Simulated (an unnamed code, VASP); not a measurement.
# Te2Pt: VASP beside the unnamed code, part 2 of 2

One calculation is typed for both programs; each brings its own data sets. How far apart do they land? The cell is taken from a series of runs on this material, whose earlier steps may have relaxed, scaled, displaced or heated it; both programs get it as it stands.

VASP 6.6.1 and the unnamed code.

So far: Starting point; VASP: zone-centre phonons, LDA, pair 1.

**3. The unnamed code: zone-centre phonons, LDA, pair 1**

Level of this step: the unnamed code beside VASP: Kohn-Sham DFT, plane waves, LDA (unnamed code).

The unnamed code runs on its PAW soft_1 files.

The same cell, functional (in two slightly different forms) and mesh now go to the unnamed code, which takes its cutoff from its data sets.

Input file input.yaml:

```yaml
crystal:
  lattice:
    - [3.9768741803, 0.0, 0.0]
    - [-1.9884370901, 3.4099743245, 0.0]
    - [0.0, 0.0, 30.424]
  atoms:
    - { symbol: Pt, position: [0.0, 0.0, 0.328687878] }
    - { symbol: Te, position: [0.3343753812, 0.6687507624, 0.373495192] }
    - { symbol: Te, position: [0.6656246188, 0.3312492376, 0.283880564] }
  periodic: [true, true, false]
kpoints:
  mp_grid: { grid: [9, 9, 1] }
hamiltonian:
  xc: lda
  pseudopotentials: { kind: paw, paw: { folder: soft_1 }, xc_functional: pbe }
scf:
  occupations: { method: fixed }
output:
  eigenvalues: true
phonons:
  method: dfpt
```

Run with:

```bash
$ dft run input.yaml --threads 4 --pin off --max-ram 16384MiB --backend cpu --events-out ev --progress --plain --runs-dir out
```

Numbers of over 12 decimals in the logs are rounded to 6 here.

The program printed:

```text
Warning: crystal.symmetry: narrowed to the stabiliser of the run's FFT grids — unitary ops 4 → 2. A phonons.method: dfpt run fills in the rows of the dynamical matrix that it does not solve by its symmetry operations, which is exact only for operations that map its FFT grids onto themselves: filled in by any other, the frequencies could depend on the order in which like atoms are typed, or, by more than the grids' own error, on where the crystal sits among the grids' points. Excluded: 2 operations. The run can therefore solve more perturbations, solve them on more k-points, or both, and cost more. [rest of the remark cut]
Engine: dft, aarch64-unknown-linux-gnu
Pseudopotentials: kind: paw
Pseudopotential: Pt, paw, valence charge 18, recommended cutoff 420 eV (normal), soft_1/Pt.paw
Pseudopotential: Te, paw, valence charge 16, recommended cutoff 420 eV (normal), soft_1/Te.paw
Functional definition: SPW92
  exchange = slater_x
  correlation = pw_c
Crystal: 3 atoms, lattice volume = 412.581 Å³
Basis set: ecut = 420 eV, 8161 PW (Γ), exchange–correlation on 54×54×432 points (8 copies of the dense FFT grid, shifted against one another)
Bands: 30, of which v1, the nominal top of the filled ones, is band 25 counted from 1 (24 counted from 0)
Symmetry: 4 space group operations
k-points: 25 of 81 (irreducible under 2 space group operations, time reversal used)
Non-local potential: Pt, projectors of the file, l = 0: 3, l = 1: 2, l = 2: 2, l = 3: 1
Non-local potential: Te, projectors of the file, l = 0: 2, l = 1: 2, l = 2: 2, l = 3: 1
PAW form: soft (Blöchl's): semilocal exchange-correlation on the pseudo side does not see the compensation charge
PAW frozen core: Pt, regenerated for the run's functional, and the local potential with it (the file was generated under x = pbe(κ = 0.804, μ = 0.219515), c = pbe(β = 0.066725))
PAW frozen core: Te, regenerated for the run's functional, and the local potential with it (the file was generated under x = pbe(κ = 0.804, μ = 0.219515), c = pbe(β = 0.066725))
PAW one-centre angular grid: Pt, 590 points (default); XC on 64 Gauss nodes
PAW one-centre angular grid: Te, 590 points (default); XC on 64 Gauss nodes
Initial density: superposition of atomic densities (neutral atoms: chi_scale 0, normalization atom)
Initial wavefunctions: pseudopotential atomic-orbital guess
Functional: x = slater, c = lda
SCF iter   1: F=—  HF=-25902.243263 eV  |F-HF|=—  |Δ(HF+E_count)|=         —  Δρ=2.54e-2  dr2=2.47e0  ethr=3.10e-3  ⟨swp⟩=7.2  Hψ=3603  notcnv=0  defer=73
preconditioner: auto → Resta (q_TF=auto, 1.919 Å⁻¹)  ε∞=2.0  [insulator: Δε(μ)=1.108 eV  Ē_g=8.621 eV  n_scr=48 (ndim 8)  ℏωp=8.6 eV  f_vac=0.773  ε∞_Penn≈2.0  vacuum switching on, ρ_ref=5.4e-3 e/Å³]
SCF iter   2: F=—  HF=-25902.002594 eV  |F-HF|=—  |Δ(HF+E_count)|=   2.41e-1  Δρ=1.39e-2  dr2=1.74e0  ethr=3.10e-3  ⟨swp⟩=4.0  Hψ=1948  notcnv=0  defer=75
SCF iter   3: F=—  HF=-25901.690883 eV  |F-HF|=—  |Δ(HF+E_count)|=   3.12e-1  Δρ=6.70e-3  dr2=9.39e-2  ethr=3.10e-3  ⟨swp⟩=2.9  Hψ=1335  notcnv=0  defer=75
SCF iter   4: F=—  HF=-25901.662844 eV  |F-HF|=—  |Δ(HF+E_count)|=   2.80e-2  Δρ=1.05e-3  dr2=2.50e-3  ethr=1.88e-4  ⟨swp⟩=3.3  Hψ=1381  notcnv=0  defer=75
SCF iter   5: F=—  HF=-25901.662599 eV  |F-HF|=—  |Δ(HF+E_count)|=   2.46e-4  Δρ=2.39e-4  dr2=1.73e-4  ethr=5.01e-6  ⟨swp⟩=3.2  Hψ=1683  notcnv=0  defer=75
SCF iter   6: F=—  HF=-25901.662585 eV  |F-HF|=—  |Δ(HF+E_count)|=   1.39e-5  Δρ=5.37e-5  dr2=2.17e-5  ethr=3.47e-7  ⟨swp⟩=4.4  Hψ=1890  notcnv=0  defer=75
SCF iter   7: F=—  HF=-25901.662592 eV  |F-HF|=—  |Δ(HF+E_count)|=   6.48e-6  Δρ=8.07e-6  dr2=3.24e-7  ethr=4.34e-8  ⟨swp⟩=2.6  Hψ=1107  notcnv=0  defer=75
SCF iter   8: F=—  HF=-25901.662696 eV  |F-HF|=—  |Δ(HF+E_count)|=   1.04e-4  Δρ=2.37e-6  dr2=3.82e-8  ethr=6.48e-10  ⟨swp⟩=3.8  Hψ=1658  notcnv=0  defer=75
SCF iter   9: F=—  HF=-25901.662696 eV  |F-HF|=—  |Δ(HF+E_count)|=   7.15e-9  Δρ=4.73e-7  dr2=1.67e-9  ethr=7.64e-11  ⟨swp⟩=3.4  Hψ=1655  notcnv=0  defer=75
SCF iter  10: F=-25901.662696 eV  HF=-25901.662696 eV  |F-HF|=5.82e-11  |Δ(HF+E_count)|=   1.89e-9  Δρ=5.68e-8  dr2=1.95e-11  ethr=1.00e-12  ⟨swp⟩=29.0  Hψ=8969  notcnv=0
SCF 1 converged in 10 iterations: F = -25901.662696 eV  dr2 = 1.95e-11
  greatest PAW one-centre occupation: 1.000 electrons in one spin orbital (limit 2), on the Pt atom at site 0 (counted from 0), in its partial waves of l = 0
DFPT response loops at Γ: preconditioner auto → none (the input reference at scf.mixing.eps_inf says where Resta's filter doesn't serve); β = 0.50; Broyden in place of MSR1
SCF converged after 10 iterations
Free energy (F): -25901.662696 eV
Harris-Foulkes:  -25901.662696 eV  (|F-HF|=5.82e-11)
Internal energy: -25901.662696 eV  (E = F + TS)
E sigma→0 (E₀):  -25901.662696 eV
Fermi energy:    -4.918019 eV
--- Per-component energies (eV) ---
  E_band       = -1609.323701
  E_kinetic    = 945.853906
  E_local      = -108980.209588  (includes V_loc(G=0)·N_el)
  E_nonlocal   = 353.324344
  E_hartree    = 53835.307951
  E_xc         = -475.778743
  E_vxc        = -477.263445  (∫ρ·V_xc dr)
  E_paw        = -18244.928034  (= ΣΔE_a)
  E_vpaw       = -1121.646516  (= ΣTr[D̂ρ^β])
  E_aug_tail   = 0.001214  (compensation charges beyond the density's cutoff)
  E_ewald      = 46662.945062
  E_core_change = 1.821192  (= ΣΔE_core)
  E_smearing   = -0.000000  (= −TS)
  E_closure    = 0.000000  (closes the sum)
  Σ components = -25901.662696   (vs F -25901.662696, Δ=0.00e0)
--- Band table (eV; the first three rows and the last of 25) ---
  k-point 0: bands = [... 21 lower, -6.9246, -5.6978, -5.0007, -4.9180, -2.4783, -2.4731, -1.0785 (-1.0786°), -0.9518, ... 1 higher]
  k-point 1: bands = [... 21 lower, -7.1726, -5.4795, -5.3586, -5.1264, -3.3746, -2.6870, -0.7026 (-0.7030°), -0.5076, ... 1 higher]
  k-point 2: bands = [... 21 lower, -7.6935, -6.0786, -5.6048, -5.2649, -4.2344, -2.8862, -0.8641 (-0.8641°), -0.1032, ... 1 higher]
  k-point 24: bands = [... 21 lower, -8.0600, -7.1043, -6.8990, -5.7240, -4.1969, -3.3152, -0.2802, 0.2407, ... 1 higher]
  ° read free of the cell's end (the report's vacuum.weakly_bound_levels)
--- Phonons (Γ-DFPT): 9 representative perturbations + reference, on 25 of 81 k-points (Σ response iterations 41) ---
  ASR residual: 1.870e-4 → 0.000e0 eV/Å²; symmetrization residual: 6.541e-5 eV/Å²
  The last average, over the group as it would stand without the narrowing to the FFT grids, took up to 2.210e-5 eV/Å² of the zone centre's force constants
  ASR residual per site (eV/Å²): 1.87e-4 1.05e-4 9.41e-5
  Γ frequencies (cm⁻¹): 0.00 0.00 0.00 133.14 134.23 158.65 182.35 183.23 185.08
  non-analytic LO–TO correction: not included (Born effective charges unavailable; polar crystals: no LO–TO splitting at Γ)
```

It took 1.8 min on 4 threads of Arm Neoverse V2, shared host; peak memory 1.4 GiB.

In the SCF lines HF is the Harris–Foulkes energy and dr2 the Hartree energy of the density residual, in eV; the loop may stop once dr2 is under the threshold and the program's other checks hold. Hψ counts applications of the Hamiltonian.

**4. Differences**

Known differences besides the potentials themselves: the two LDA forms differ slightly; fixed occupations in the unnamed code, narrow Gaussian smearing in VASP; the unnamed code cuts the interaction across the vacuum, VASP repeats the sheet with a dipole correction (LDIPOL); the data sets hold 50 valence electrons in the unnamed code (on its PAW soft_1 files) and 22 in VASP; the cutoff is 420 eV in the unnamed code and 500 eV in VASP; VASP's log shows a relativistic correction to its local exchange, the unnamed code's none. Total energies have different zeros and are not compared.

Both answers:

| quantity | unnamed code | VASP | difference |
| --- | --- | --- | --- |
| optical mode 1 (cm⁻¹) | 133.1 | 133.5 | -0.30 % |
| optical mode 2 (cm⁻¹) | 134.2 | 134.6 | -0.25 % |
| optical mode 3 (cm⁻¹) | 158.7 | 159.4 | -0.47 % |
| optical mode 4 (cm⁻¹) | 182.3 | 182.7 | -0.18 % |
| optical mode 5 (cm⁻¹) | 183.2 | 183.6 | -0.18 % |
| optical mode 6 (cm⁻¹) | 185.1 | 185.4 | -0.20 % |

Modes are paired by rising frequency, not by their patterns, so a pair may set unlike modes beside each other; they are those without the splitting of longitudinal modes. Where the cell holds vacuum, a pressure given here is an average over it and none of the material.

**5. The unnamed code: zone-centre phonons, LDA, pair 2**

Second derivatives magnify differences that forces hide, and they need a tight electronic threshold.

The cell is taken from a series of runs on this material, whose earlier steps may have relaxed, scaled, displaced or heated it; both programs get it as it stands.

input.yaml, the sections that differ from step 3:

```yaml
crystal:
  lattice:
    - [3.9374991884, 0.0, 0.0]
    - [-1.9687495942, 3.4440740678, 0.0]
    - [0.0, 0.0, 30.424]
  atoms:
    - { symbol: Pt, position: [0.0, 0.0, 0.328687878] }
    - { symbol: Te, position: [0.3323039883, 0.6646079766, 0.3734952338] }
    - { symbol: Te, position: [0.6676960117, 0.3353920234, 0.2838805222] }
  periodic: [true, true, false]
# kpoints, hamiltonian, scf, output, phonons: as in step 3
```

The program printed:

```text
[...]
Crystal: 3 atoms, lattice volume = 412.581 Å³
Basis set: ecut = 420 eV, 8169 PW (Γ), exchange–correlation on 54×54×432 points (8 copies of the dense FFT grid, shifted against one another)
Bands: 30, of which v1, the nominal top of the filled ones, is band 25 counted from 1 (24 counted from 0)
Symmetry: 4 space group operations
[...]
k-point 24: bands = [... 21 lower, -8.0051, -7.1595, -6.8897, -5.6979, -4.2177, -3.2739, -0.3609, 0.2332, ... 1 higher]
  ° read free of the cell's end (the report's vacuum.weakly_bound_levels)
[...]
ASR residual: 2.288e-4 → 0.000e0 eV/Å²; symmetrization residual: 2.002e-5 eV/Å²
[...]
ASR residual per site (eV/Å²): 2.29e-4 6.88e-5 6.83e-5
  Γ frequencies (cm⁻¹): 0.00 0.00 0.00 133.16 134.20 158.65 182.09 183.78 184.79
[...]
[key lines of the parts left out:]
SCF converged after 10 iterations
Free energy (F): -25901.662693 eV
Fermi energy:    -4.917673 eV
```

It took 1.8 min on 4 threads of Arm Neoverse V2, shared host; peak memory 1.4 GiB.

**6. VASP: zone-centre phonons, LDA, pair 2**

The same cell, functional (in two slightly different forms) and mesh now go to VASP, with its own data sets.

Input file INCAR:

```
SYSTEM = Te2Pt
PREC = Accurate
ENCUT = 500
EDIFF = 1E-08
NELM = 120
ISMEAR = 0
SIGMA = 0.01
LREAL = .FALSE.
ALGO = Normal
GGA = CA
NBANDS = 17
LASPH = .TRUE.
LORBIT = 11
LWAVE = .FALSE.
LCHARG = .FALSE.
ISIF = 2
LDIPOL = .TRUE.
IDIPOL = 3
DIPOL = 0.5 0.5 0.329
LVHAR = .TRUE.
IBRION = 8
GGA_COMPAT = .FALSE.
EFERMI = MIDGAP
NELMDL = -8
KPAR = 2
```

Input file POSCAR:

```
Te2Pt
1.0
    3.9374991884      0.0000000000      0.0000000000
   -1.9687495942      3.4440740678      0.0000000000
    0.0000000000      0.0000000000     30.4240000000
Pt Te
1 2
Direct
    0.0000000000      0.0000000000      0.3286878780
    0.3323039883      0.6646079766      0.3734952338
    0.6676960117      0.3353920234      0.2838805222
```

Input file KPOINTS:

```
Automatic mesh
0
Gamma
9 9 1
0 0 0
```

PAW data sets: Pt and Te (LDA family, release 64).

Run with:

```bash
$ mpirun -np 2 vasp_std
```

The program printed:

```text
[... set-up lines as in an earlier step ...]
 entering main loop
       N       E                     dE             d eps       ncg     rms          rms(c)
DAV:   1     0.161004316031E+03    0.16100E+03   -0.62957E+03   850   0.855E+02
DAV:   2     0.202069939225E+01   -0.15898E+03   -0.15083E+03  1410   0.145E+02
DAV:   3    -0.162264464991E+02   -0.18247E+02   -0.18128E+02  1087   0.622E+01
DAV:   4    -0.165488346318E+02   -0.32239E+00   -0.32203E+00  1263   0.100E+01
[...]
DAV:  30    -0.159629845472E+02   -0.25696E-07    0.31943E-10   828   0.221E-05    0.393E-05
DAV:  31    -0.159629845629E+02   -0.15646E-07    0.30693E-10   812   0.303E-05    0.190E-05
DAV:  32    -0.159629845663E+02   -0.34677E-08    0.34966E-10   809   0.170E-05
   1 F= -.15962985E+02 E0= -.15962985E+02  d E =0.000000E+00
 Linear response reoptimize wavefunctions to high precision
DAV:   1    -0.159629845691E+02   -0.27626E-08    0.34881E-10   796   0.870E-06
DAV:   2    -0.159629845691E+02   -0.20009E-10    0.35360E-10   843   0.242E-06
 Linear response DOF=           6
 Linear response progress:
[...]
RMM:  10    -0.426363957567E-01    0.24860E-07    0.25693E-08  1544   0.601E-05    0.108E-05
RMM:  11    -0.426364095613E-01   -0.13805E-07   -0.14607E-08  1560   0.202E-05    0.453E-06
RMM:  12    -0.426364151370E-01   -0.55757E-08   -0.87952E-09  1555   0.862E-06    0.311E-06
 first order change of Fermi-energy  -0.55035E+00
 force on displaced ion       2 direction 2 :   0.000  -7.577   0.044
 Linear response progress:
  Degree of freedom:   6/  6
       N       E                     dE             d eps       ncg     rms          rms(c)
RMM:   1    -0.825418990911E-01   -0.82542E-01    0.10153E-02  2392   0.119E+00
RMM:   2    -0.741848746185E-01    0.83570E-02   -0.35457E-03  1507   0.332E-01    0.233E-01
RMM:   3    -0.716275537881E-01    0.25573E-02   -0.14035E-02  1570   0.415E-01    0.201E-01
RMM:   4    -0.699355373429E-01    0.16920E-02   -0.14119E-03  1450   0.155E-01    0.950E-02
[...]
RMM:  25    -0.701579752982E-01   -0.33395E-07   -0.45390E-09  1208   0.408E-06    0.684E-07
RMM:  26    -0.701579963345E-01   -0.21036E-07   -0.18210E-09  1198   0.395E-06    0.388E-07
RMM:  27    -0.701580051405E-01   -0.88060E-08   -0.29559E-09  1108   0.370E-06    0.193E-07
 first order change of Fermi-energy   0.34781E+00
 force on displaced ion       2 direction 3 :  -0.000   0.045  -9.548
 Linear response finished
```

OUTCAR, selected parts (step 6):

```text
  Total       -0.0624707     -0.4879915      0.0823837      0.0000000     -0.0008630      0.0000000
  in kB       -0.2425927     -1.8950190      0.3199210      0.0000000     -0.0033511      0.0000000
  external PRESSURE =      -0.6058969 kB  Pullay stress =       0.0000000 kB

 POSITION                                       TOTAL-FORCE (eV/Angst)
 -----------------------------------------------------------------------------------
      0.00000      0.00000     10.00000         0.000000      0.000000      0.000000
     -0.00000      2.28896     11.36322         0.000000     -0.000468      0.035893
      1.96875      1.15511      8.63678         0.000000      0.000468     -0.035893
 -----------------------------------------------------------------------------------
    total drift:                               -0.000000     -0.000000      0.000005

[... 1 part as in an earlier step ...]

[... 1 further part left out ...]
```

**7. Side by side**

What differs besides the data sets and the points named for the pairs above, as far as they apply: the data sets hold 50 valence electrons in the unnamed code (on its PAW soft_1 files) and 22 in VASP. Total energies have different zeros and are not compared.

Both answers:

| quantity | unnamed code | VASP | difference |
| --- | --- | --- | --- |
| optical mode 1 (cm⁻¹) | 133.2 | 133.5 | -0.26 % |
| optical mode 2 (cm⁻¹) | 134.2 | 134.6 | -0.28 % |
| optical mode 3 (cm⁻¹) | 158.7 | 159.4 | -0.47 % |
| optical mode 4 (cm⁻¹) | 182.1 | 182.4 | -0.19 % |
| optical mode 5 (cm⁻¹) | 183.8 | 184.1 | -0.16 % |
| optical mode 6 (cm⁻¹) | 184.8 | 185.2 | -0.20 % |

Modes are paired by rising frequency, not by their patterns, so a pair may set unlike modes beside each other; they are those without the splitting of longitudinal modes. Where the cell holds vacuum, a pressure given here is an average over it and none of the material.

**8. Summary of results**

| Quantity | Value |
| --- | --- |
| r.m.s. difference of the optical zone-centre modes, each program's sorted by frequency (zone-centre phonons, LDA, pair 1) | 0.45 cm⁻¹ |
| r.m.s. difference of the optical zone-centre modes, each program's sorted by frequency (zone-centre phonons, LDA, pair 2) | 0.44 cm⁻¹ |

In words: The r.m.s. difference of the optical zone-centre modes, each program's sorted by frequency is 0.45 cm⁻¹ (zone-centre phonons, LDA, pair 1). The data sets hold unlike numbers of valence electrons (50 in the unnamed code and 22 in VASP), so part of the differences may come from the potentials. Such differences can come from data sets, numerical settings and the points named under the comparisons, not from the functional's error against experiment.

**Rerun: the dipole correction in a response run**

The input of VASP's phonon run in step 6 combines linear response (IBRION = 8) with the dipole correction (LDIPOL). VASP doesn't warn of that, but in this version the combination can spoil the modes that move atoms along the normal.

The rerun leaves the dipole correction out. Changes to INCAR:

```diff
-LDIPOL = .TRUE.
-IDIPOL = 3
-DIPOL = 0.5 0.5 0.329
-LVHAR = .TRUE.
-KPAR = 2
+KPAR = 8
```

KPAR shares the k points among the ranks. The runs side by side:

| run | LDIPOL |
| --- | --- |
| first run | on |
| rerun | off |
| finite displacements | on |

The modes in cm⁻¹, with imaginary ones negative and each column sorted, so that a row need not be the same vibration throughout:

| no. | first run | rerun | finite displacements | unnamed code, unchanged |
| --- | --- | --- | --- | --- |
| 1 | -2.6 | 0.0 | 0.0 | 0.0 |
| 2 | 0.0 | 0.0 | 0.0 | 0.0 |
| 3 | 0.0 | 0.0 | 0.0 | 0.0 |
| 4 | 133.5 | 133.5 | 133.5 | 133.2 |
| 5 | 134.6 | 134.6 | 134.6 | 134.2 |
| 6 | 159.4 | 159.3 | 159.3 | 158.7 |
| 7 | 182.4 | 182.4 | 182.4 | 182.1 |
| 8 | 184.1 | 184.1 | 184.1 | 183.8 |
| 9 | 185.2 | 185.2 | 185.3 | 184.8 |

Finite displacements (IBRION = 6) are an independent check, and do work with the dipole correction. Row by row, the rerun and that check differ by at most 0.1 cm⁻¹. The first run was on 2 MPI ranks of Intel Xeon Platinum 8259CL at 2.50GHz (Skylake/Cascade Lake), shared host. The new runs used another build of VASP 6.6.1, on 8 MPI ranks of AMD EPYC (Zen 4) in a virtual machine, shared host.

Other runs of this study shared this setting, and were rerun too (modes are numbered from the lowest):

| run | quantity | first | rerun |
| --- | --- | --- | --- |
| LDA phonon run, first cell vector 3.977 Å | mode 1 (cm⁻¹) | -2.6 | 0.0 |
|  | mode 4 (cm⁻¹) | 133.5 | 133.5 |

Row by row, the first run and the rerun differ by at most 2.6 cm⁻¹. Row by row, the rerun and the unnamed code differ by at most 0.7 cm⁻¹. The other numbers above are still those of the first settings.

[Lines on the potential files, build, host, timing and source positions are cut from VASP's logs without a mark.]

[Logs are printed without paths, hosts, clocks, repeated set-up lines and the standing remarks that a program may print on its own settings, such as how far it seeks lower states.]

[Hosts, paths, dates, database ids (printed as entryN), source tags and the programs' standing remarks are cut or masked in the printed files.]

[VASP runs that did not converge can be left out without a line of their own.]
